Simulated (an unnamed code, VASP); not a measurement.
**NaLiICl in two plane-wave programs**

Wanted: the spread between two codes on one cell, functional and k mesh. The cell is taken from a series of runs on this material, whose earlier steps may have relaxed, scaled, displaced or heated it; both programs get it as it stands.

Program: the unnamed code. Level of theory: plane waves, with VASP 6.6.1 beside it; G0W0 gap at LDA. Results are calculated unless marked as measured.

**1. The starting structure**

The structure is tetragonal, space group P4/mmm (No. 123). Conventional cell: a = 4.092 Å, b = 4.092 Å, c = 6.215 Å, α = 90.00°, β = 90.00°, γ = 90.00°. Nearest to Na lie 4 Cl at 2.89 Å and 2 I at 3.11 Å. Nearest to Li lie 4 I at 2.89 Å. Nearest to I lie 4 Li at 2.89 Å and 2 Na at 3.11 Å. Nearest to Cl lie 4 Na at 2.89 Å. Farther neighbours and most contacts between anions are not listed.

Structure file:

```cif
data_structure
_symmetry_space_group_name_H-M 'P4/mmm'
_symmetry_Int_Tables_number 123
_cell_length_a 4.0916
_cell_length_b 4.0916
_cell_length_c 6.2153
_cell_angle_alpha 90.000
_cell_angle_beta 90.000
_cell_angle_gamma 90.000
_cell_volume 104.05
loop_
_atom_site_label
_atom_site_type_symbol
_atom_site_symmetry_multiplicity
_atom_site_Wyckoff_symbol
_atom_site_fract_x
_atom_site_fract_y
_atom_site_fract_z
_atom_site_occupancy
Na1 Na 1 d 0.50000 0.50000 0.50000 1
Li1 Li 1 a 0.00000 0.00000 0.00000 1
I1 I 1 c 0.50000 0.50000 0.00000 1
Cl1 Cl 1 b 0.00000 0.00000 0.50000 1
```

**2. The unnamed code: G0W0 gap, LDA**

The unnamed code runs on its default PAW (the set named soft_2) files.

Quasiparticle shifts depend on high empty states and on the cores, so they are the hardest test of two PAW sets.

input.yaml

```yaml
crystal:
  lattice:
    - [4.091636, 0.0, 0.0]
    - [0.0, 4.091636, 0.0]
    - [0.0, 0.0, 6.215344]
  atoms:
    - { symbol: Na, position: [0.5, 0.5, 0.5] }
    - { symbol: Li, position: [0.0, 0.0, 0.0] }
    - { symbol: I, position: [0.5, 0.5, 0.0] }
    - { symbol: Cl, position: [0.0, 0.0, 0.5] }
kpoints:
  mp_grid: { grid: [2, 2, 2] }
hamiltonian:
  xc: lda
scf:
  occupations: { method: fixed }
gw:
  n_empty_bands: 68
  ecut_chi: 114.29
  qp_bands: [v2, c2]
  qp_kpoints: [[0.5, 0.0, 0.5], [0.0, 0.0, 0.0]]
  screening: { model: contour_deformation }
```

The run is started by

```bash
> dft run input.yaml --threads 4 --pin off --max-ram 5529MiB --backend cpu --events-out ev --progress --plain --runs-dir out
```

Numbers of over 12 decimals in the logs are rounded to 6 here.

The log of the run:

```text
Engine: dft, aarch64-unknown-linux-gnu
Pseudopotentials: kind: paw
Pseudopotential: Na, paw, valence charge 9, recommended cutoff 420 eV (normal), Na.paw
Pseudopotential: Li, paw, valence charge 3, recommended cutoff 420 eV (normal), Li.paw
Pseudopotential: I, paw, valence charge 17, recommended cutoff 420 eV (normal), I.paw
Pseudopotential: Cl, paw, valence charge 7, recommended cutoff 420 eV (normal), Cl.paw
Functional definition: SPW92
  exchange = slater_x
  correlation = pw_c
Crystal: 4 atoms, lattice volume = 104.054 Å³
Basis set: ecut = 420 eV, 2029 PW (Γ)
Bands: 22, of which v1, the nominal top of the filled ones, is band 18 counted from 1 (17 counted from 0)
Symmetry: 16 space group operations
Space group: P4/mmm (ITA 123), of the structure as read, at distance tolerance 4.7e-5 Å
k-points: 6 of 8
Non-local potential: Na, projectors of the file, l = 0: 3, l = 1: 2, l = 2: 1
Non-local potential: Li, projectors of the file, l = 0: 3, l = 1: 2, l = 2: 1
Non-local potential: I, projectors of the file, l = 0: 2, l = 1: 2, l = 2: 2, l = 3: 2
Non-local potential: Cl, projectors of the file, l = 0: 2, l = 1: 2, l = 2: 2
PAW form: soft (Blöchl's): semilocal exchange-correlation on the pseudo side does not see the compensation charge
PAW frozen core: Na, regenerated for the run's functional, and the local potential with it (the file was generated under x = pbe(κ = 0.804, μ = 0.219515), c = pbe(β = 0.066725))
PAW frozen core: I, regenerated for the run's functional, and the local potential with it (the file was generated under x = pbe(κ = 0.804, μ = 0.219515), c = pbe(β = 0.066725))
PAW frozen core: Cl, regenerated for the run's functional, and the local potential with it (the file was generated under x = pbe(κ = 0.804, μ = 0.219515), c = pbe(β = 0.066725))
PAW one-centre angular grid: Na, 110 points (default); XC on 64 Gauss nodes
PAW one-centre angular grid: Li, 110 points (default); XC on 64 Gauss nodes
PAW one-centre angular grid: I, 590 points (default); XC on 64 Gauss nodes
PAW one-centre angular grid: Cl, 110 points (default); XC on 64 Gauss nodes
Initial density: superposition of atomic densities (neutral atoms: chi_scale 0, normalization atom), corrected by the library's trained network
Initial wavefunctions: pseudopotential atomic-orbital guess
Functional: x = slater, c = lda
SCF iter   1: F=—  HF=-10073.561628 eV  |F-HF|=—  |Δ(HF+E_count)|=         —  Δρ=6.24e-3  dr2=3.05e-2  ethr=1.77e-3  ⟨swp⟩=5.0  Hψ=612  notcnv=0  defer=10
preconditioner: auto → Resta (q_TF=auto, 2.286 Å⁻¹)  ε∞=3.1  [insulator: Δε(μ)=3.876 eV  Ē_g=10.158 eV  n_scr=20 (ndim 8)  ℏωp=14.6 eV  f_vac=0.019  ε∞_Penn≈3.1]
SCF iter   2: F=—  HF=-10073.546754 eV  |F-HF|=—  |Δ(HF+E_count)|=   1.49e-2  Δρ=2.55e-3  dr2=5.42e-3  ethr=8.47e-5  ⟨swp⟩=2.7  Hψ=302  notcnv=0  defer=12
SCF iter   3: F=—  HF=-10073.544377 eV  |F-HF|=—  |Δ(HF+E_count)|=   2.38e-3  Δρ=5.20e-4  dr2=2.75e-4  ethr=1.50e-5  ⟨swp⟩=2.8  Hψ=254  notcnv=0  defer=12
SCF iter   4: F=—  HF=-10073.544342 eV  |F-HF|=—  |Δ(HF+E_count)|=   3.50e-5  Δρ=1.21e-4  dr2=2.26e-5  ethr=7.65e-7  ⟨swp⟩=2.3  Hψ=183  notcnv=0  defer=12
SCF iter   5: F=—  HF=-10073.544344 eV  |F-HF|=—  |Δ(HF+E_count)|=   1.22e-6  Δρ=2.58e-5  dr2=9.35e-7  ethr=6.29e-8  ⟨swp⟩=2.0  Hψ=163  notcnv=0  defer=11
SCF iter   6: F=-10073.544343 eV  HF=-10073.544343 eV  |F-HF|=4.73e-8  |Δ(HF+E_count)|=   1.30e-7  Δρ=7.67e-6  dr2=7.13e-8  ethr=2.78e-10  ⟨swp⟩=7.0  Hψ=599  notcnv=0
SCF 1 converged in 6 iterations: F = -10073.544343 eV  dr2 = 7.13e-8
  greatest PAW one-centre occupation: 1.000 electrons in one spin orbital (limit 2), on the I atom at site 2 (counted from 0), in its partial waves of l = 2
NSCF: frozen V_eff on 6 k-points
G₀W₀ screening: q 1/6
[... further progress lines ...]
SCF converged after 6 iterations
Free energy (F): -10073.544343 eV
Harris-Foulkes:  -10073.544343 eV  (|F-HF|=4.73e-8)
Internal energy: -10073.544343 eV  (E = F + TS)
E sigma→0 (E₀):  -10073.544343 eV
Fermi energy:    2.489004 eV
--- Per-component energies (eV) ---
  E_band       = -726.508052
  E_kinetic    = 494.012646
  E_local      = -3807.444055  (includes V_loc(G=0)·N_el)
  E_nonlocal   = 29.127420
  E_hartree    = 1672.056460
  E_xc         = -282.109151
  E_vxc        = -313.823311  (∫ρ·V_xc dr)
  E_paw        = -5549.947999  (= ΣΔE_a)
  E_vpaw       = -472.488782  (= ΣTr[D̂ρ^β])
  E_aug_tail   = 0.000148  (compensation charges beyond the density's cutoff)
  E_ewald      = -2630.352409
  E_core_change = 1.112597  (= ΣΔE_core)
  E_smearing   = -0.000000  (= −TS)
  E_closure    = -0.000000  (closes the sum)
  Σ components = -10073.544343   (vs F -10073.544343, Δ=0.00e0)
--- Band table (eV; the first three rows and the last of 6) ---
  k-point 0: bands = [... 14 lower, 1.2832, 2.1333, 2.1744, 2.1744, 6.2411, 7.6350, 8.5869, 11.1701]
  k-point 1: bands = [... 14 lower, 1.4130, 1.4130, 1.9987, 1.9987, 7.8797, 8.3211, 9.0048, 9.7463]
  k-point 2: bands = [... 14 lower, 0.8981, 1.3215, 1.4691, 2.4847, 8.1216, 8.7136, 9.3127, 9.4145]
  k-point 5: bands = [... 14 lower, 0.5763, 0.5763, 1.0991, 1.5252, 7.7807, 9.3233, 9.6422, 9.6422]
--- G₀W₀: contour deformation, 5 samples at zero and on the imaginary axis and 1 off it, 8 q-points, 68 empty bands' worth ---
  eigenvalues of the whole cell's RPA ε∞ on this k-mesh (on a slab, of 1 + 4πα/V) = 3.3136, 4.3367, 4.3367; static W/v taken at q = 0 is 0.237674
  bands read: the sum over 86 bands ends inside a degenerate multiplet in 1 slot, whose members it reads at an even weight; the widest, k=4: bands 86 to 87 (counted from 1) at 1/2 each
    ik  band        ε_KS         Σx   Σc(E_QP)       V_xc       Z   E_QP_lin       E_QP  E_QP is
     0    17      2.1744   -18.3704     2.4917   -15.0564  0.7869     1.3427     1.3521  root
     0    18      2.1744   -18.3704     2.4917   -15.0564  0.7869     1.3427     1.3521  root
     0    19      6.2411    -5.2397    -3.4842    -9.8504  0.8220     7.3835     7.3677  root
     0    20      7.6350    -4.6938    -3.5580    -9.4491  0.8152     8.8523     8.8324  root
     3    17      1.8884   -18.4050     2.5299   -15.0643  0.7846     1.0685     1.0776  root
     3    18      2.4890   -18.2174     2.3529   -15.0873  0.7924     1.7037     1.7118  root
     3    19      6.9623    -3.7727    -3.3625    -8.0699  0.8210     7.9079     7.8971  root
     3    20      7.7200    -4.2565    -3.6246    -9.0829  0.8167     8.9417     8.9218  root
```

Run time: 5.6 s. Hardware: 4 threads of Arm Neoverse N1, shared host; peak memory 0.39 GiB.

**3. VASP: G0W0 gap, LDA**

The same cell, functional (in two slightly different forms) and mesh now go to VASP, with its own data sets.

Lines of VASP's logs that name or quote its potential files are left out.

The run reads the wave functions of an earlier VASP run, which isn't shown here.

INCAR

```
SYSTEM = NaLiICl
PREC = Accurate
ENCUT = 460
ISMEAR = 0
SIGMA = 0.01
LREAL = .FALSE.
GGA = CA
NBANDS = 81
ALGO = EVGW0
NELMGW = 1
ENCUTGW = 114.29
NOMEGA = 64
PRECFOCK = Fast
NBANDSGW = 21
LWAVE = .FALSE.
LCHARG = .FALSE.
```

POSCAR

```
NaLiICl
1.0
    4.0916360000      0.0000000000      0.0000000000
    0.0000000000      4.0916360000      0.0000000000
    0.0000000000      0.0000000000      6.2153440000
Na Li I Cl
1 1 1 1
Direct
    0.5000000000      0.5000000000      0.5000000000
    0.0000000000      0.0000000000      0.0000000000
    0.5000000000      0.5000000000      0.0000000000
    0.0000000000      0.0000000000      0.5000000000
```

KPOINTS

```
Automatic mesh
0
Gamma
2 2 2
0 0 0
```

PAW data sets: Na_sv_GW, Li_sv_GW, I_GW and Cl_GW (LDA family, release 64).

The run is started by

```bash
> export OMP_NUM_THREADS=4
> mpirun -np 1 vasp_std
```

The log of the run:

```text
[banner, memory and clock lines left out]
running    1 mpi-ranks, on    1 nodes
 distrk:  each k-point on    1 cores,    1 groups
 distr:  one band on    1 cores,    1 groups
 Offloading initialized ...    1 GPUs detected
 POSCAR found type information on POSCAR NaLiI Cl
 POSCAR found :  4 types and       4 ions
|                                                                             |
|           W    W    AA    RRRRR   N    N  II  N    N   GGGG   !!!           |
|           W    W   A  A   R    R  NN   N  II  NN   N  G    G  !!!           |
|           W    W  A    A  R    R  N N  N  II  N N  N  G       !!!           |
|           W WW W  AAAAAA  RRRRR   N  N N  II  N  N N  G  GGG   !            |
|           WW  WW  A    A  R   R   N   NN  II  N   NN  G    G                |
|           W    W  A    A  R    R  N    N  II  N    N   GGGG   !!!           |
|                                                                             |
|     The default for ENCUTGWSOFT is different in this version of VASP.       |
|     please manually set ENCUTGWSOFT =114.29 in the INCAR file.              |
|                                                                             |

 LDA part: xc-table for (Slater(with rela. corr.)+CA(PZ))
 , standard interpolation
 found WAVECAR, reading the header
 POSCAR, INCAR and KPOINTS ok, starting setup
 FFT: planning ... GRIDC
 FFT: planning ... GRID_SOFT
 FFT: planning ... GRID
 reading WAVECAR
 the WAVECAR file was read successfully
 initial charge from wavefunction

 The Fermi energy was updated, please check that it is located mid-gap
 values below the HOMO (VB) or above the LUMO (CB) will cause erroneous energies
 E-fermi :   2.4577

 calculate exact exchange contribution
 the WAVEDER file was read successfully
energies w=
    0.000    0.000    1.216    0.000    2.429    0.000    3.638    0.000
    4.839    0.000    6.031    0.000    7.213    0.000    8.382    0.000
    9.537    0.000   10.679    0.000   11.806    0.000   12.918    0.000
   14.016    0.000   15.099    0.000   16.169    0.000   17.226    0.000
   18.272    0.000   19.308    0.000   20.335    0.000   21.355    0.000
   22.369    0.000   23.379    0.000   24.387    0.000   25.395    0.000
   26.404    0.000   27.418    0.000   28.438    0.000   29.467    0.000
   30.507    0.000   31.562    0.000   32.633    0.000   33.724    0.000
   34.839    0.000   35.980    0.000   37.153    0.000   38.362    0.000
   39.611    0.000   40.905    0.000   42.252    0.000   43.658    0.000
   45.129    0.000   46.677    0.000   48.309    0.000   50.038    0.000
   51.878    0.000   53.843    0.000   55.952    0.000   58.226    0.000
   60.692    0.000   63.379    0.000   66.324    0.000   69.574    0.000
   73.182    0.000   77.219    0.000   81.773    0.000   86.954    0.000
   92.909    0.000   99.830    0.000  107.977    0.000  117.710    0.000
  129.542    0.000  144.229    0.000  162.938    0.000  187.558    0.000
 responsefunction array rank=     292
 LDA part: xc-table for (Slater(with rela. corr.)+CA(PZ))
 , standard interpolation

 allocating  64 responsefunctions rank=   292
 shmem allocating  64 responsefunctions rank=   292
 response function shared by NCSHMEM nodes    1
 Doing            64  frequencies on each core in blocks of            64
NQ=   1    0.0000    0.0000    0.0000,
|.........|.........|.........|.........|.........|.........|.........|.........
 performed         34000 updates of chi_q(r,r)
 total number of BLAS operations         22.77 Gflops
NQ=   2    0.5000    0.0000    0.0000,
|.........|.........|.........|.........|.........|.........|.........|.........
 performed         75000 updates of chi_q(r,r)
 total number of BLAS operations         49.46 Gflops
NQ=   3    0.5000    0.5000    0.0000,
|.........|.........|.........|.........|.........|.........|.........|.........
 performed        109000 updates of chi_q(r,r)
 total number of BLAS operations         70.52 Gflops
NQ=   4    0.0000    0.0000    0.5000,
|.........|.........|.........|.........|.........|.........|.........|.........
 performed        143000 updates of chi_q(r,r)
 total number of BLAS operations         92.50 Gflops
NQ=   5    0.5000    0.0000    0.5000,
|.........|.........|.........|.........|.........|.........|.........|.........
 performed        184000 updates of chi_q(r,r)
 total number of BLAS operations        120.71 Gflops
NQ=   6    0.5000    0.5000    0.5000,
|.........|.........|.........|.........|.........|.........|.........|.........
 performed        218000 updates of chi_q(r,r)
 total number of BLAS operations        143.64 Gflops
 resolving degeneracies of screened two electron integrals

 calculate QP shifts <psi_nk| G(iteration)W_0 |psi_nk>: iteration 1
 entering main loop
```

Hardware: 1 × NVIDIA H100 80GB HBM3 (shared with other runs) with 1 MPI rank × 4 threads of AMD EPYC 7R13 (Zen 3), shared host.

**A fault in the set-up: too few frequencies**

VASP gave no warning about it, but the frequency grid of VASP's run of step 3 is coarse. With NOMEGA = 64 and the range left to VASP, the grid reaches 188 eV, and near 10 eV its points lie 1.14 eV apart. Unless CSHIFT is set, fewer frequencies also mean a wider broadening of the response, and a wide broadening shifts the quasiparticle levels.

The rerun takes more frequencies, sets the end of the grid's dense part (OMEGAMAX), and fixes CSHIFT so that grid and broadening can be tested one at a time. After a fresh ground state and empty bands, the GW step runs with these changes:

```diff
-NOMEGA = 64
+NOMEGA = 384
+KPAR = 2
+MAXMEM = 1400
+OMEGAMAX = 30
+CSHIFT = 0.2
```

MAXMEM only caps each rank's memory and KPAR shares the k points among the ranks. Started by `mpirun -np 6 vasp_std`, it gives these band edges in OUTCAR:

```text
 k-point   5 :       0.5000    0.0000    0.5000
  band No.  KS-energies  QP-energies   sigma(KS)   V_xc(KS)     V^pw_x(r,r')   Z            occupation Imag(sigma)
    ...
     13       0.5787      -0.2960     -12.7141     -11.6065     -14.7832       0.7898       2.0000       0.0357
    ...
 k-point   1 :       0.0000    0.0000    0.0000
  band No.  KS-energies  QP-energies   sigma(KS)   V_xc(KS)     V^pw_x(r,r')   Z            occupation Imag(sigma)
    ...
     14       4.3367       5.4798      -6.9671      -8.3610      -3.7718       0.8200       0.0000      -0.0370
```

One finer run alone wouldn't show convergence, so it is part of a series:

| run | NOMEGA | OMEGAMAX (eV) | CSHIFT (eV) | spacing near 10 eV (eV) | gap (eV) |
| --- | --- | --- | --- | --- | --- |
| first run | 64 | default | default | 1.14 | 5.809 |
| the same again | 64 | default | default | 1.14 | 5.811 |
| test | 192 | 30 | 0.4 | 0.30 | 5.782 |
| test | 192 | 30 | 0.2 | 0.30 | 5.785 |
| rerun | 384 | 30 | 0.2 | 0.15 | 5.776 |

Doubling the grid from 192 to 384 points moves the gap by 9 meV. Halving the broadening from 0.4 to 0.2 eV moves it by 3 meV. That leaves about 0.02 eV of doubt from the frequency integration. The first run was on 1 × NVIDIA H100 80GB HBM3 (shared with other runs) with 1 MPI rank × 4 threads of AMD EPYC 7R13 (Zen 3), shared host. The new runs used another build of VASP 6.6.1, on 6 MPI ranks of AMD EPYC (Zen 3) in a virtual machine, shared host.

The quasiparticle gap on this mesh is 5.78 eV, not 5.81 eV: the first grid put it 0.03 eV too high. The smallest direct gap goes from 6.11 to 6.07 eV. Any other number that rests on VASP's first quasiparticle levels is still that of the coarse grid. Convergence in the bands, the response cutoff and the k mesh is a separate matter, which this test doesn't settle.

[end of part 1 of 2]

[Lines on the potential files, build, host, timing and source positions are cut from VASP's logs without a mark.]

[Logs are printed without paths, hosts, clocks, repeated set-up lines and the standing remarks that a program may print on its own settings, such as how far it seeks lower states.]

[Hosts, paths, dates, database ids (printed as entryN), source tags and the programs' standing remarks are cut or masked in the printed files.]
